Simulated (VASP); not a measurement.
Mg8H: relaxation of cell and atoms with PBE

Crystal: Mg8H.

```
Mg H
1.0
    -3.61457    3.61457    3.51368
     3.61457   -3.61457    3.51368
     3.61457    3.61457   -3.51368
Mg H
8 1
Cartesian
  0.0000 0.0000 0.0000
  1.8073 1.8073 -1.7568
  1.8073 -1.8073 1.7568
  3.6146 0.0000 0.0000
  -1.8073 1.8073 1.7568
  0.0000 3.6146 0.0000
  0.0000 0.0000 3.5137
  1.8073 1.8073 1.7568
  1.8073 0.0000 0.8784
```

* Program: VASP 6.6.1
* Task: relaxation of cell and atoms
* Functional: PBE
* Potentials or basis: VASP PAW PBE potentials, release 64 (Mg, H)
* Cutoff: 600 eV
* k mesh: 4 × 4 × 4
* Occupations: gaussian, width 0.1 eV
* Spin: no spin polarisation
* Dipole correction: no
* Further INCAR settings: ALGO = Normal; EDIFF = 1e-06; IBRION = 2; EDIFFG = -0.0325; NSW = 90; ISIF = 3

```yaml
Relaxed_volume: 20.84 Å³/atom
Relaxed_cell: a = 6.250 Å, b = 6.250 Å, c = 6.250 Å, α = 110.98°, β = 110.98°, γ = 106.49°
Space_group_after_relaxing_to_0.05_Å: I-4m2 (No. 119)
Energy_gained_by_relaxing: 18.7 meV/atom
Ionic_steps: 22
Pressure_after_relaxing: 0.0 GPa
Largest_force_after_relaxing: 0.010 eV/Å
```

Forces on the atoms (eV/Å):
```
Mg  -0.005  0.000 -0.004
Mg   0.000 -0.003  0.010
Mg   0.000 -0.005  0.004
Mg   0.005  0.000 -0.004
Mg   0.000  0.003  0.010
Mg  -0.003  0.000 -0.010
Mg   0.003  0.000 -0.010
Mg   0.000  0.005  0.004
H    0.000  0.000  0.000
```

Step by step:
| step | energy change (eV) | largest force (eV/Å) | pressure (GPa) | volume (Å³) |
| --- | --- | --- | --- | --- |
| 1 | 0.0000 | 0.1707 | 0.46 | 183.63 |
| 2 | -0.0154 | 0.1218 | 0.10 | 185.18 |
| 3 | -0.0275 | 0.0648 | -0.59 | 188.51 |
| 4 | -0.0410 | 0.0972 | -0.42 | 187.57 |
| 5 | -0.0602 | 0.2325 | 0.19 | 184.82 |
| 6 | -0.0762 | 0.1953 | 0.27 | 184.76 |
| 7 | -0.0855 | 0.1388 | 0.38 | 184.60 |
| 8 | -0.0947 | 0.0912 | -0.08 | 186.92 |
| 9 | -0.0957 | 0.0730 | -0.28 | 188.00 |
| 10 | -0.1012 | 0.0590 | -0.13 | 187.21 |
| 11 | -0.1042 | 0.0967 | 0.09 | 186.13 |
| 12 | -0.1098 | 0.0980 | 0.09 | 186.07 |
| 13 | -0.1231 | 0.0996 | 0.09 | 185.89 |
| 14 | -0.1294 | 0.1034 | 0.17 | 185.46 |
| 15 | -0.1310 | 0.0954 | 0.12 | 185.62 |
| 16 | -0.1376 | 0.0797 | 0.07 | 185.98 |
| 17 | -0.1526 | 0.0807 | -0.09 | 187.07 |
| 18 | -0.1532 | 0.0948 | -0.34 | 189.27 |
| 19 | -0.1586 | 0.0878 | -0.22 | 188.11 |
| 20 | -0.1667 | 0.0303 | 0.09 | 186.75 |
| 21 | -0.1672 | 0.0259 | 0.19 | 186.33 |
| 22 | -0.1683 | 0.0102 | -0.05 | 187.60 |

Final structure:
```
CELL_PARAMETERS angstrom
-3.54105 3.54105 3.74035
3.54105 -3.54105 3.74035
3.54105 3.54105 -3.74035
ATOMIC_POSITIONS crystal
Mg 0.97118 0.99283 0.02165
Mg 0.99899 0.97260 0.52639
Mg 0.05047 0.52882 0.02165
Mg 0.97118 0.44953 0.47835
Mg 0.44621 0.97260 0.97361
Mg 0.52740 0.05379 0.52639
Mg 0.52740 0.50101 0.97361
Mg 0.50717 0.52882 0.47835
H 0.12500 0.37500 0.25000
```

Levels at points of the mesh, in eV from the Fermi level:
| k point | band 5 | band 6 | band 7 | band 8 | band 9 | band 10 | band 11 | band 12 |
| --- | --- | --- | --- | --- | --- | --- | --- | --- |
| (0.00, 0.00, 0.00) | -1.53 | -1.42 | -1.25 | -1.23 | -1.17 | -1.08 | -1.08 | -0.73 |
| (0.50, 0.00, 0.00) | -2.57 | -2.48 | -1.13 | -0.37 | 0.11 | 0.43 | 1.56 | 2.22 |
| (0.50, 0.50, 0.00) | -2.80 | -2.76 | -0.94 | 0.04 | 0.64 | 0.70 | 1.50 | 2.47 |
| (0.50, 0.50, 0.50) | -3.90 | -3.90 | -0.69 | 1.02 | 1.21 | 1.23 | 1.24 | 1.24 |

It took 5.3 min on 1 thread of Intel(R) Xeon(R) 6975P-C (Granite Rapids) (shared host), peak memory 0.37 GiB.

Caveat: the bands computed are all filled at some k points, so no gap is given.

A second look at the settings:

There is a warning in the output of the VASP run above:

```
Your highest band is occupied at some k-points! Unless you are
performing a calculation for an insulator or semiconductor, without
unoccupied bands, you have included TOO FEW BANDS!! Please increase
the parameter NBANDS in file INCAR to ensure that the highest band
is unoccupied at all k-points. It is always recommended to include
a few unoccupied bands to accelerate the convergence of
molecular-dynamics runs (even for insulators or semiconductors),
since the presence of unoccupied bands improves wavefunction
prediction and helps to suppress 'band-crossings'.
```

With 13 bands the highest one wasn't always empty. A run without an empty band can't tell whether further states should be occupied, and if they should, its results are off.

The run was repeated with this line in the INCAR, and nothing else changed:

```
NBANDS = 19
```

The warning no longer appears.

|  | first run | second run |
| --- | --- | --- |
| relaxed volume per atom (Å³) | 20.84 | 20.84 |
| relaxed length of the first cell vector (Å) | 6.250 | 6.250 |

Here the values hardly move, which could only be known by checking.

Both runs used VASP 6.6.1, the later one in a build with local bug fixes. The second took 12 min on one core of an Intel Xeon Platinum 8259CL, on a shared host.

The run was launched with:

```sh
cat potpaw_PBE.64/Mg/POTCAR potpaw_PBE.64/H/POTCAR > POTCAR
mpirun -np 1 vasp_std > vasp.out
```
